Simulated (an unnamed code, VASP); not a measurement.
# HfTe2: VASP beside the unnamed code

Wanted: the spread between two codes on one cell, functional and k mesh. The cell is taken from a series of runs on this material, whose earlier steps may have relaxed, scaled, displaced or heated it; both programs get it as it stands.

Main program and level: unnamed code; plane waves, with VASP 6.6.1 beside it; LDA.

### 1. The structure

The cell holds 3 atoms: 1 Hf and 2 Te. Cell: a = 3.992 Å, b = 3.850 Å, c = 31.000 Å, α = 90.0°, β = 90.0°, γ = 121.2°. Vacuum lies along c.

As a file:

```xyz
3
Lattice="3.9920 0.0000 0.0000 -1.9960 3.2926 0.0000 0.0000 0.0000 31.0000" Properties=species:S:1:pos:R:3
Hf    0.0000    2.1686   10.0000
Te    1.9960    1.1107   11.8036
Te    1.9960    1.1107    8.1964
```

### 2. VASP: zone-centre phonons, LDA

Second derivatives magnify differences that forces hide, and they need a tight electronic threshold.

Lines of VASP's logs that name or quote its potential files are left out.

Input file INCAR:

```
SYSTEM = HfTe2
PREC = Accurate
ENCUT = 500
EDIFF = 1E-08
NELM = 120
ISMEAR = 0
SIGMA = 0.02
LREAL = .FALSE.
ALGO = Normal
GGA = CA
NBANDS = 17
LASPH = .TRUE.
LORBIT = 11
LWAVE = .FALSE.
LCHARG = .FALSE.
ISIF = 2
LDIPOL = .TRUE.
IDIPOL = 3
DIPOL = 0.5 0.5 0.323
LVHAR = .TRUE.
IBRION = 8
GGA_COMPAT = .FALSE.
EFERMI = MIDGAP
NELMDL = -8
KPAR = 2
```

Input file POSCAR:

```
HfTe2
1.0
    3.9920169356      0.0000000000      0.0000000000
   -1.9960084678      3.2925600749      0.0000000000
    0.0000000000      0.0000000000     31.0000000000
Hf Te
1 2
Direct
    0.3293217530      0.6586435061      0.3225806452
    0.6686724568      0.3373449135      0.3807611314
    0.6686724568      0.3373449135      0.2644001590
```

Input file KPOINTS:

```
Automatic mesh
0
Gamma
12 12 1
0 0 0
```

Potentials, in the order of the species: Hf_pv and Te (LDA family, release 64).

On the command line:

```sh
$ mpirun -np 2 vasp_std
```

Numbers of over 12 decimals in the logs are rounded to 6 here.

Log:

```text
[banner, memory and clock lines left out]
running    2 mpi-ranks, on    1 nodes
 distrk:  each k-point on    1 cores,    2 groups
 distr:  one band on    1 cores,    1 groups

 POSCAR found type information on POSCAR HfTe
 POSCAR found :  2 types and       3 ions
 LDA part: xc-table for (Slater(with rela. corr.)+CA(PZ))
 , standard interpolation
 POSCAR, INCAR and KPOINTS ok, starting setup
 FFT: planning ... GRIDC
 FFT: planning ... GRID_SOFT
 FFT: planning ... GRID
 WAVECAR not read
 entering main loop
       N       E                     dE             d eps       ncg     rms          rms(c)
DAV:   1     0.919924430847E+02    0.91992E+02   -0.85024E+03  1846   0.861E+02
DAV:   2    -0.112088586293E+02   -0.10320E+03   -0.10106E+03  1979   0.146E+02
DAV:   3    -0.208908322528E+02   -0.96820E+01   -0.96341E+01  2214   0.442E+01
DAV:   4    -0.211266987768E+02   -0.23587E+00   -0.23562E+00  2358   0.764E+00
DAV:   5    -0.211293907347E+02   -0.26920E-02   -0.26910E-02  2285   0.872E-01
DAV:   6    -0.211294702021E+02   -0.79467E-04   -0.79464E-04  2361   0.107E-01
DAV:   7    -0.211294715421E+02   -0.13400E-05   -0.13399E-05  2301   0.151E-02
DAV:   8    -0.211294715789E+02   -0.36800E-07   -0.36642E-07  2338   0.198E-03    0.413E+01
DAV:   9    -0.201862076655E+02    0.94326E+00   -0.33816E+00  1595   0.764E+00    0.301E+01
DAV:  10    -0.201721976475E+02    0.14010E-01   -0.17617E+00  1834   0.639E+00    0.118E+01
DAV:  11    -0.200688566064E+02    0.10334E+00   -0.42772E-01  1805   0.290E+00    0.841E-01
DAV:  12    -0.200677152181E+02    0.11414E-02   -0.36864E-02  1920   0.912E-01    0.940E-01
DAV:  13    -0.200678639277E+02   -0.14871E-03   -0.57516E-03  1769   0.373E-01    0.379E-01
DAV:  14    -0.200678153079E+02    0.48620E-04   -0.81670E-04  1709   0.145E-01    0.229E-01
[...]
DAV:  26    -0.200685125998E+02   -0.15561E-05   -0.36484E-08  1568   0.616E-04    0.892E-04
DAV:  27    -0.200685130134E+02   -0.41360E-06   -0.20059E-09  1583   0.234E-04    0.385E-04
DAV:  28    -0.200685138912E+02   -0.87778E-06   -0.95765E-09  1257   0.232E-04    0.249E-04
DAV:  29    -0.200685142364E+02   -0.34526E-06   -0.36265E-09  1485   0.175E-04    0.433E-04
DAV:  30    -0.200685143868E+02   -0.15037E-06   -0.12112E-10  1422   0.910E-05    0.133E-04
DAV:  31    -0.200685144394E+02   -0.52635E-07    0.52711E-10  1309   0.453E-05    0.889E-05
DAV:  32    -0.200685144729E+02   -0.33405E-07    0.57984E-10  1337   0.421E-05    0.245E-05
DAV:  33    -0.200685144792E+02   -0.63683E-08    0.77852E-10  1025   0.189E-05
   1 F= -.20068514E+02 E0= -.20068514E+02  d E =-.131488E-10
 Linear response reoptimize wavefunctions to high precision
DAV:   1    -0.200685144824E+02   -0.32244E-08    0.80789E-10  1410   0.114E-05
DAV:   2    -0.200685144824E+02    0.58208E-10    0.81680E-10   798   0.374E-06
 Linear response DOF=           6
 Linear response progress:
  Degree of freedom:   1/  6
       N       E                     dE             d eps       ncg     rms          rms(c)
RMM:   1    -0.212722851924E+00   -0.21272E+00    0.47578E+00  2727   0.128E+01
RMM:   2    -0.221598994569E+00   -0.88761E-02   -0.38788E-02  3838   0.121E+00    0.564E-01
RMM:   3    -0.221367308104E+00    0.23169E-03   -0.22847E-03  5343   0.220E-01    0.264E-01
RMM:   4    -0.221111626516E+00    0.25568E-03   -0.20628E-04  5476   0.649E-02    0.167E-01
RMM:   5    -0.220901296253E+00    0.21033E-03   -0.32086E-05  5484   0.310E-02    0.218E-02
RMM:   6    -0.220879216752E+00    0.22080E-04   -0.21390E-06  5713   0.958E-03    0.524E-03
RMM:   7    -0.220879216442E+00    0.31030E-09    0.10398E-06  5814   0.317E-03    0.408E-03
RMM:   8    -0.220877847909E+00    0.13685E-05    0.34479E-06  5807   0.122E-03    0.141E-03
RMM:   9    -0.220876727621E+00    0.11203E-05    0.20170E-06  6023   0.583E-04    0.182E-04
RMM:  10    -0.220876646239E+00    0.81382E-07    0.69488E-07  5910   0.269E-04    0.576E-05
RMM:  11    -0.220876499286E+00    0.14695E-06    0.21371E-07  5959   0.146E-04    0.539E-05
RMM:  12    -0.220876453352E+00    0.45934E-07    0.85500E-08  5989   0.854E-05    0.515E-05
RMM:  13    -0.220876423802E+00    0.29549E-07    0.71250E-08  6073   0.519E-05    0.293E-05
RMM:  14    -0.220876363760E+00    0.60042E-07    0.23226E-08  5972   0.365E-05    0.226E-05
RMM:  15    -0.220876393993E+00   -0.30232E-07    0.15069E-08  5418   0.216E-05    0.148E-05
RMM:  16    -0.220876404365E+00   -0.10372E-07    0.31919E-09  5034   0.133E-05    0.191E-05
RMM:  17    -0.220876386534E+00    0.17830E-07    0.11680E-08  4443   0.895E-06    0.105E-05
RMM:  18    -0.220876383960E+00    0.25738E-08    0.21543E-09  3531   0.572E-06    0.105E-05
 first order change of Fermi-energy  -0.57061E-03
 force on displaced ion       1 direction 1 :  -7.065  -0.006   0.000
 Linear response progress:
  Degree of freedom:   2/  6
       N       E                     dE             d eps       ncg     rms          rms(c)
RMM:   1    -0.211670955273E+00   -0.21167E+00    0.47708E+00  1572   0.128E+01
RMM:   2    -0.220561200455E+00   -0.88902E-02   -0.39070E-02  2232   0.122E+00    0.595E-01
RMM:   3    -0.220308007439E+00    0.25319E-03   -0.23701E-03  3066   0.223E-01    0.279E-01
RMM:   4    -0.220043121269E+00    0.26489E-03   -0.21342E-04  3156   0.660E-02    0.175E-01
[...]
RMM:  12    -0.219807405001E+00    0.18036E-07    0.87317E-08  3315   0.878E-05    0.679E-05
RMM:  13    -0.219807382336E+00    0.22665E-07    0.70729E-08  3361   0.510E-05    0.451E-05
RMM:  14    -0.219807344521E+00    0.37815E-07    0.38202E-08  2975   0.386E-05    0.213E-05
RMM:  15    -0.219807350762E+00   -0.62411E-08    0.17816E-08  3177   0.211E-05    0.134E-05
 first order change of Fermi-energy  -0.99305E+00
 force on displaced ion       1 direction 2 :  -0.000  -5.852   0.000
 Linear response progress:
  Degree of freedom:   3/  6
       N       E                     dE             d eps       ncg     rms          rms(c)
RMM:   1    -0.263480294328E+00   -0.26348E+00    0.51037E+00  1730   0.127E+01
RMM:   2    -0.274311419278E+00   -0.10831E-01   -0.66922E-02  2409   0.140E+00    0.761E-01
RMM:   3    -0.257675217902E+00    0.16636E-01   -0.44894E-02  2617   0.655E-01    0.472E-01
RMM:   4    -0.252934286443E+00    0.47409E-02   -0.22792E-03  2629   0.212E-01    0.219E-01
RMM:   5    -0.252934322493E+00   -0.36050E-07   -0.71085E-05  3205   0.762E-02    0.224E-01
RMM:   6    -0.252788751479E+00    0.14557E-03   -0.11454E-05  2724   0.579E-02    0.594E-02
RMM:   7    -0.252793886459E+00   -0.51350E-05   -0.69311E-06  3039   0.304E-02    0.367E-02
RMM:   8    -0.252786106834E+00    0.77796E-05   -0.36994E-05  3194   0.986E-03    0.439E-02
RMM:   9    -0.252919008249E+00   -0.13290E-03   -0.24151E-05  2610   0.128E-02    0.462E-02
RMM:  10    -0.252945216522E+00   -0.26208E-04    0.18652E-06  3168   0.449E-03    0.391E-02
 first order change of Fermi-energy  -0.35872E-01
 force on displaced ion       1 direction 3 :  -0.000  -0.002 -13.144
 Linear response progress:
  Degree of freedom:   4/  6
       N       E                     dE             d eps       ncg     rms          rms(c)
RMM:   1    -0.443786347272E-01   -0.44379E-01    0.45372E-02  6186   0.103E+00
RMM:   2    -0.451399625879E-01   -0.76133E-03   -0.21835E-03  4620   0.243E-01    0.264E-01
RMM:   3    -0.452249310761E-01   -0.84968E-04   -0.27806E-04  4370   0.890E-02    0.165E-01
RMM:   4    -0.454325603094E-01   -0.20763E-03   -0.10386E-04  4212   0.528E-02    0.855E-03
RMM:   5    -0.454182134307E-01    0.14347E-04   -0.54526E-06  4654   0.136E-02    0.505E-03
RMM:   6    -0.454053106388E-01    0.12903E-04   -0.84198E-07  4573   0.497E-03    0.307E-03
RMM:   7    -0.454033039338E-01    0.20067E-05   -0.67671E-08  4809   0.142E-03    0.152E-03
RMM:   8    -0.454026696234E-01    0.63431E-06   -0.19738E-08  4986   0.466E-04    0.468E-04
RMM:   9    -0.454027949889E-01   -0.12537E-06    0.27974E-09  4851   0.154E-04    0.197E-04
RMM:  10    -0.454029864135E-01   -0.19142E-06    0.92985E-11  4787   0.756E-05    0.347E-05
RMM:  11    -0.454029637171E-01    0.22696E-07    0.97070E-10  4937   0.201E-05    0.288E-05
RMM:  12    -0.454029330674E-01    0.30650E-07    0.35300E-10  4489   0.102E-05    0.169E-05
RMM:  13    -0.454029355306E-01   -0.24632E-08   -0.16769E-09  4776   0.414E-06    0.488E-06
 first order change of Fermi-energy  -0.19995E-03
 force on displaced ion       2 direction 1 :  -2.522   0.021  -0.003
 Linear response progress:
  Degree of freedom:   5/  6
       N       E                     dE             d eps       ncg     rms          rms(c)
RMM:   1    -0.434564567753E-01   -0.43456E-01    0.41501E-02  3566   0.101E+00
RMM:   2    -0.443326313422E-01   -0.87617E-03   -0.20935E-03  2715   0.238E-01    0.256E-01
RMM:   3    -0.444275681157E-01   -0.94937E-04   -0.24429E-04  2508   0.837E-02    0.157E-01
RMM:   4    -0.446468296081E-01   -0.21926E-03   -0.98596E-05  2454   0.513E-02    0.813E-03
RMM:   5    -0.446344690437E-01    0.12361E-04   -0.48270E-06  2717   0.130E-02    0.477E-03
RMM:   6    -0.446243751208E-01    0.10094E-04   -0.68749E-07  2648   0.458E-03    0.307E-03
RMM:   7    -0.446211971613E-01    0.31780E-05   -0.16685E-07  2798   0.153E-03    0.205E-03
RMM:   8    -0.446209321258E-01    0.26504E-06   -0.16550E-08  2712   0.643E-04    0.537E-04
RMM:   9    -0.446208394105E-01    0.92715E-07   -0.25719E-09  2818   0.196E-04    0.129E-04
RMM:  10    -0.446209699976E-01   -0.13059E-06    0.30475E-09  2744   0.832E-05    0.317E-05
RMM:  11    -0.446209753222E-01   -0.53246E-08    0.18109E-09  2682   0.310E-05    0.221E-05
 first order change of Fermi-energy   0.39805E+00
 force on displaced ion       2 direction 2 :  -0.000  -1.901  -0.261
 Linear response progress:
  Degree of freedom:   6/  6
       N       E                     dE             d eps       ncg     rms          rms(c)
RMM:   1    -0.100744634589E+00   -0.10074E+00    0.65037E-03  3735   0.152E+00
RMM:   2    -0.768587381821E-01    0.23886E-01   -0.12433E-02  2869   0.506E-01    0.492E-01
RMM:   3    -0.741594414443E-01    0.26993E-02   -0.10782E-02  2739   0.327E-01    0.248E-01
[... 3 lines left out ...]
RMM:   7    -0.733173469526E-01   -0.58911E-04   -0.39342E-06  2678   0.701E-03    0.462E-03
RMM:   8    -0.733429384091E-01   -0.25591E-04   -0.85776E-07  2594   0.293E-03    0.227E-03
RMM:   9    -0.733719482899E-01   -0.29010E-04   -0.10099E-06  2599   0.262E-03    0.135E-03
RMM:  10    -0.734015207816E-01   -0.29572E-04   -0.72660E-07  2482   0.201E-03    0.586E-04
RMM:  11    -0.734145162185E-01   -0.12995E-04   -0.60066E-07  2798   0.147E-03    0.437E-04
RMM:  12    -0.734267315816E-01   -0.12215E-04   -0.28682E-07  2578   0.102E-03    0.190E-04
RMM:  13    -0.734268230769E-01   -0.91495E-07   -0.19274E-07  2783   0.773E-04    0.177E-04
RMM:  14    -0.734272662831E-01   -0.44321E-06   -0.33309E-08  2796   0.320E-04    0.124E-04
RMM:  15    -0.734261267884E-01    0.11395E-05   -0.60396E-08  2750   0.352E-04    0.350E-05
RMM:  16    -0.734256986338E-01    0.42815E-06   -0.73223E-09  2782   0.638E-05    0.280E-05
RMM:  17    -0.734247406385E-01    0.95800E-06   -0.63715E-09  2724   0.117E-04    0.281E-05
RMM:  18    -0.734245457329E-01    0.19491E-06    0.23295E-08  2676   0.281E-05    0.990E-06
RMM:  19    -0.734243861194E-01    0.15961E-06    0.10244E-08  2621   0.218E-05    0.267E-06
RMM:  20    -0.734243842427E-01    0.18768E-08    0.33894E-09  2502   0.881E-06    0.331E-06
 first order change of Fermi-energy   0.74683E+00
 force on displaced ion       2 direction 3 :  -0.000  -0.237  -8.257
 Linear response finished
```

From OUTCAR (step 2):

```text
ion  position               nearest neighbor table
   1  0.329  0.659  0.323-   2 2.87   3 2.87   2 2.89   3 2.89   2 2.89   3 2.89
   2  0.669  0.337  0.381-   1 2.87   1 2.89   1 2.89   3 3.61
   3  0.669  0.337  0.264-   1 2.87   1 2.89   1 2.89   2 3.61

  LATTYP: Found a base centered orthorhombic cell.
 ALAT       =     3.9920169356
 B/A-ratio  =     1.6495721977
 C/A-ratio  =     7.7654981179

 Subroutine GETGRP returns: Found  4 space group operations
 (whereof  2 operations were pure point group operations)

The static configuration has the point symmetry C_1h.
 The point group associated with its full space group is C_2v.

 Found     43 irreducible k-points:

   k-points           NKPTS =     43   k-points in BZ     NKDIM =     43   number of bands    NBANDS=     17

   dimension x,y,z NGX =    30 NGY =   28 NGZ =  240
   dimension x,y,z NGXF=    60 NGYF=   56 NGZF=  480

   ENCUT  =  500.0 eV  36.75 Ry    6.06 a.u.   7.28  7.02 56.52*2*pi/ulx,y,z

   NELECT =      22.0000    total number of electrons

 k-points in reciprocal lattice and weights: Automatic mesh
   0.00000000  0.00000000  0.00000000       0.007
   0.08333333 -0.00000000  0.00000000       0.028
   0.16666667 -0.00000000  0.00000000       0.028
   0.25000000 -0.00000000  0.00000000       0.028
   0.33333333 -0.00000000  0.00000000       0.028
   0.41666667 -0.00000000  0.00000000       0.028
   0.50000000 -0.00000000  0.00000000       0.014
   0.00000000  0.08333333  0.00000000       0.014
   0.08333333  0.08333333  0.00000000       0.028
[...]
0.16666667  0.41666667  0.00000000       0.014
   0.00000000  0.50000000  0.00000000       0.007

 dipolmoment           0.000000      0.000000     -0.000000 electrons x Angstroem

 average (electrostatic) potential at core
       1 -46.3242       2 -97.5066       3 -97.5066

  Total       -2.3396325     -0.9396869      0.0636508      0.0000000      0.0000000      0.0000000
  in kB       -9.1996319     -3.6949279      0.2502802      0.0000000      0.0000000      0.0000000
  external PRESSURE =      -4.2147599 kB  Pullay stress =       0.0000000 kB

  energy-cutoff  :      500.00
  volume of cell :      407.46
      direct lattice vectors                 reciprocal lattice vectors
     3.992016936  0.000000000  0.000000000     0.250499939  0.151857518  0.000000000
    -1.996008468  3.292560075  0.000000000     0.000000000  0.303715035  0.000000000
     0.000000000  0.000000000 31.000000000     0.000000000  0.000000000  0.032258065

 POSITION                                       TOTAL-FORCE (eV/Angst)
 -----------------------------------------------------------------------------------
     -0.00000      2.16862     10.00000         0.000000     -0.003076      0.000000
      1.99601      1.11073     11.80360        -0.000000      0.001538      0.019563
      1.99601      1.11073      8.19640        -0.000000      0.001538     -0.019563
 -----------------------------------------------------------------------------------
    total drift:                                0.000002     -0.000311     -0.000016

 Eigenvectors and eigenvalues of the dynamical matrix
 ----------------------------------------------------

   1 f  =    5.208698 THz    32.727214 2PiTHz  173.743462 cm-1    21.541434 meV
             X         Y         Z           dx          dy          dz
     -0.000000  2.168623 10.000000     0.000000    0.000000   -0.815730
      1.996008  1.110728 11.803595    -0.000000    0.020456    0.408502
      1.996008  1.110728  8.196405    -0.000000   -0.020456    0.408502

   2 f  =    4.769070 THz    29.964951 2PiTHz  159.079052 cm-1    19.723280 meV
             X         Y         Z           dx          dy          dz
     -0.000000  2.168623 10.000000     0.000000   -0.056414   -0.000000
      1.996008  1.110728 11.803595    -0.000000    0.033674    0.705177
      1.996008  1.110728  8.196405    -0.000000    0.033674   -0.705177

   3 f  =    4.055601 THz    25.482090 2PiTHz  135.280274 cm-1    16.772609 meV
             X         Y         Z           dx          dy          dz
     -0.000000  2.168623 10.000000    -0.766908    0.000000   -0.000000
      1.996008  1.110728 11.803595     0.453791   -0.000000    0.000000
      1.996008  1.110728  8.196405     0.453791   -0.000000   -0.000000

   4 f  =    3.684678 THz    23.151514 2PiTHz  122.907627 cm-1    15.238597 meV
             X         Y         Z           dx          dy          dz
     -0.000000  2.168623 10.000000    -0.000000   -0.764794    0.000000
      1.996008  1.110728 11.803595     0.000000    0.452570   -0.052203
      1.996008  1.110728  8.196405     0.000000    0.452570    0.052203

   5 f  =    1.699440 THz    10.677899 2PiTHz   56.687231 cm-1     7.028318 meV
             X         Y         Z           dx          dy          dz
     -0.000000  2.168623 10.000000     0.000000    0.000000    0.000000
      1.996008  1.110728 11.803595     0.707107   -0.000000    0.000000
      1.996008  1.110728  8.196405    -0.707107    0.000000    0.000000

   6 f  =    1.285942 THz     8.079812 2PiTHz   42.894411 cm-1     5.318227 meV
             X         Y         Z           dx          dy          dz
     -0.000000  2.168623 10.000000     0.000000    0.000000    0.057897
      1.996008  1.110728 11.803595     0.000000    0.705563    0.022475
      1.996008  1.110728  8.196405    -0.000000   -0.705563    0.022475

   7 f/i=    0.001201 THz     0.007544 2PiTHz    0.040050 cm-1     0.004966 meV
             X         Y         Z           dx          dy          dz
     -0.000000  2.168623 10.000000     0.641757   -0.000000   -0.000000
      1.996008  1.110728 11.803595     0.542286   -0.000000    0.000000
      1.996008  1.110728  8.196405     0.542286   -0.000000   -0.000000

   8 f/i=    0.002019 THz     0.012686 2PiTHz    0.067350 cm-1     0.008350 meV
             X         Y         Z           dx          dy          dz
     -0.000000  2.168623 10.000000    -0.000000   -0.641800   -0.000000
      1.996008  1.110728 11.803595    -0.000000   -0.542260    0.000222
      1.996008  1.110728  8.196405    -0.000000   -0.542260   -0.000222

   9 f/i=    0.427130 THz     2.683735 2PiTHz   14.247512 cm-1     1.766466 meV
             X         Y         Z           dx          dy          dz
     -0.000000  2.168623 10.000000     0.000000   -0.000000    0.575528
      1.996008  1.110728 11.803595     0.000000   -0.041985    0.576733
      1.996008  1.110728  8.196405     0.000000    0.041985    0.576733

 ELASTIC MODULI CONTR FROM IONIC RELAXATION (kBar)
 Direction    XX          YY          ZZ          XY          YZ          ZX
 --------------------------------------------------------------------------------
 XX         -38.9319     -8.1761    -91.3232     -0.0000      0.0000      0.0000
 YY          -8.1761    -54.4073    -87.7908      0.0000     -0.0000      0.0000
 ZZ         -91.3232    -87.7908   -303.5634      0.0000      0.0000      0.0000
 XY          -0.0000      0.0000      0.0000    -10.6209     -0.0000      0.0000
 YZ           0.0000     -0.0000      0.0000     -0.0000    -17.8284     -0.0000
 ZX           0.0000      0.0000      0.0000      0.0000     -0.0000    -32.8250
 --------------------------------------------------------------------------------

 vacuum level on the upper side and lower side of the slab         2.336         2.336
```

The gap is read on the k-mesh alone, so it is an upper bound where the band edges lie off the mesh. Energies printed during the response cycles are not total energies of the cell. Harder data sets than Hf_pv exist (the GW ones), and pressures, volumes and forces can shift noticeably with them.

### A fault in the set-up: the dipole correction in a response run

The input of VASP's phonon run in step 2 combines linear response (IBRION = 8) with the dipole correction (LDIPOL). VASP doesn't warn of that, but in this version the combination can spoil the modes that move atoms along the normal. The modes show it: a free slab can be moved in any direction at no cost, so three of them must be zero, yet only two lie within 10 cm⁻¹ of zero.

The rerun leaves the dipole correction out. Changes to INCAR:

```diff
-LDIPOL = .TRUE.
-IDIPOL = 3
-DIPOL = 0.5 0.5 0.323
-LVHAR = .TRUE.
-KPAR = 2
+KPAR = 8
```

KPAR shares the k points among the ranks. The runs of the test:

| run | LDIPOL |
| --- | --- |
| first run | on |
| rerun | off |
| finite displacements | on |

The modes in cm⁻¹, with imaginary ones negative and each column sorted, so that a row need not be the same vibration throughout:

| no. | first run | rerun | finite displacements |
| --- | --- | --- | --- |
| 1 | -14.2 | -0.1 | -0.1 |
| 2 | -0.1 | -0.1 | 0.0 |
| 3 | 0.0 | 0.0 | 0.0 |
| 4 | 42.9 | 42.8 | 42.8 |
| 5 | 56.7 | 56.7 | 56.6 |
| 6 | 122.9 | 122.9 | 123.0 |
| 7 | 135.3 | 135.3 | 135.3 |
| 8 | 159.1 | 159.1 | 159.1 |
| 9 | 173.7 | 172.0 | 172.3 |

Finite displacements (IBRION = 6) are an independent check, and do work with the dipole correction. Row by row, the rerun and that check differ by at most 0.4 cm⁻¹. Differences are taken before rounding. The first run was on 2 MPI ranks of Intel Xeon Platinum 8488C (Sapphire Rapids), shared host. The new runs used another build of VASP 6.6.1, on 8 MPI ranks of AMD EPYC (Zen 3) in a virtual machine, shared host.

Row by row, the first run and the rerun differ most at no. 1 (-14.2 against -0.1 cm⁻¹). These values supersede the first ones. Other numbers and conclusions above still rest on the first settings, and may be off too.

(Part 1 of 2 ends here.)

[Lines on the potential files, build, host, timing and source positions are cut from VASP's logs without a mark.]

[Logs are printed without paths, hosts, clocks, repeated set-up lines and the standing remarks that a program may print on its own settings, such as how far it seeks lower states.]

[Hosts, paths, dates, database ids (printed as entryN), source tags and the programs' standing remarks are cut or masked in the printed files.]

[VASP runs that did not converge can be left out without a line of their own.]
